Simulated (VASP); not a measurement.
A run of VASP 6.6.1 is set up as follows.

The input POSCAR:

```
ZrO2
1.0
    0.0000000000      2.5356849173      2.5356849173
    2.5356849173      0.0000000000      2.5356849173
    2.5356849173      2.5356849173      0.0000000000
Zr O
1 2
Direct
    0.0000000000      0.0000000000      0.0000000000
    0.2500000000      0.2500000000      0.2500000000
    0.7500000000      0.7500000000      0.7500000000
```

INCAR.step1

```
SYSTEM = ZrO2
  PREC = Accurate
  ENCUT = 500
  EDIFF = 1E-8
  ISMEAR = 0
  SIGMA = 0.01
  LREAL = .FALSE.
  LASPH = .TRUE.
  NELM = 80
  ALGO = Normal
  LWAVE = .TRUE.
  LCHARG = .FALSE.
  GGA = PE
```

Contents of INCAR.step2:

```
SYSTEM = ZrO2
  PREC = Accurate
  ENCUT = 500
  EDIFF = 1E-8
  ISMEAR = 0
  SIGMA = 0.01
  LREAL = .FALSE.
  LASPH = .TRUE.
  NELM = 1
  ALGO = Exact
  LWAVE = .TRUE.
  LCHARG = .FALSE.
  GGA = PE
  NBANDS = 328
  LOPTICS = .TRUE.
  ISTART = 1
```

INCAR.step3

```
SYSTEM = ZrO2
  PREC = Accurate
  ENCUT = 500
  EDIFF = 1E-8
  ISMEAR = 0
  SIGMA = 0.01
  LREAL = .FALSE.
  LASPH = .TRUE.
  ALGO = EVGW0
  LWAVE = .FALSE.
  LCHARG = .FALSE.
  GGA = PE
  NELMGW = 1
  NBANDS = 328
  ENCUTGW = 180.0
  NOMEGA = 48
  PRECFOCK = Fast
  ISTART = 1
  NBANDSGW = 20
```

Contents of KPOINTS:

```
Automatic mesh
0
G
  2 2 2
  0 0 0
```

Potentials or basis: VASP PAW PBE potentials, release 64 (Zr_sv_GW, O_GW).

Run with:

```sh
$ cat potpaw_PBE.64/Zr_sv_GW/POTCAR potpaw_PBE.64/O_GW/POTCAR > POTCAR
$ cp INCAR.step1 INCAR
$ mpirun -np 1 vasp_std > vasp.out
$ cp INCAR.step2 INCAR
$ mpirun -np 1 vasp_std > vasp.out
$ cp INCAR.step3 INCAR
$ mpirun -np 1 vasp_std > vasp.out
```

Problem. What does it give for the quasiparticle gap?

Solution. 4.38 eV.

Problem. Estimate the least direct quasiparticle gap.

Solution. 4.81 eV.

Problem. What does it give for the band gap on the k mesh, mean-field level?

Solution. 3.11 eV, indirect (least direct gap 3.63 eV).

Caveat: the k points lie up to 1.07 Å⁻¹ apart; screening cutoff and mesh are small and nothing is extrapolated, so the quasiparticle values aren't converged. A k mesh can miss the band edges.

A second look at the settings:

A setting needs another look in the VASP run above. The frequency grid, with NOMEGA = 48 and OMEGAMAX left to VASP, is too coarse. By default VASP stretches the grid to reach the deepest valence level, and Zr_sv_GW holds deep semicore states, so few points are left for the transitions near the gap.

So the calculation was run again with these lines in the INCAR, and nothing else changed:

```
NOMEGA = 96
OMEGAMAX = 30
```

A third run, with NOMEGA = 192, tests whether that is enough.

|  | first run | second run | third run |
| --- | --- | --- | --- |
| quasiparticle gap (eV) | 4.38 | 4.30 | 4.29 |
| least direct quasiparticle gap (eV) | 4.81 | 4.73 | 4.75 |

The coarse grid made the gap 0.08 eV wider than the second run's. Refining further moves it by only 0.01 eV, so about 4.29 eV is the value to keep from these settings. The k mesh, the bands and the response cutoff are unchanged, so this says nothing about their convergence.

All runs used VASP 6.6.1, the later ones in a build with local bug fixes that don't change this comparison. The second took 52 s on one core of an Intel Xeon Platinum 8259CL, on a shared host.
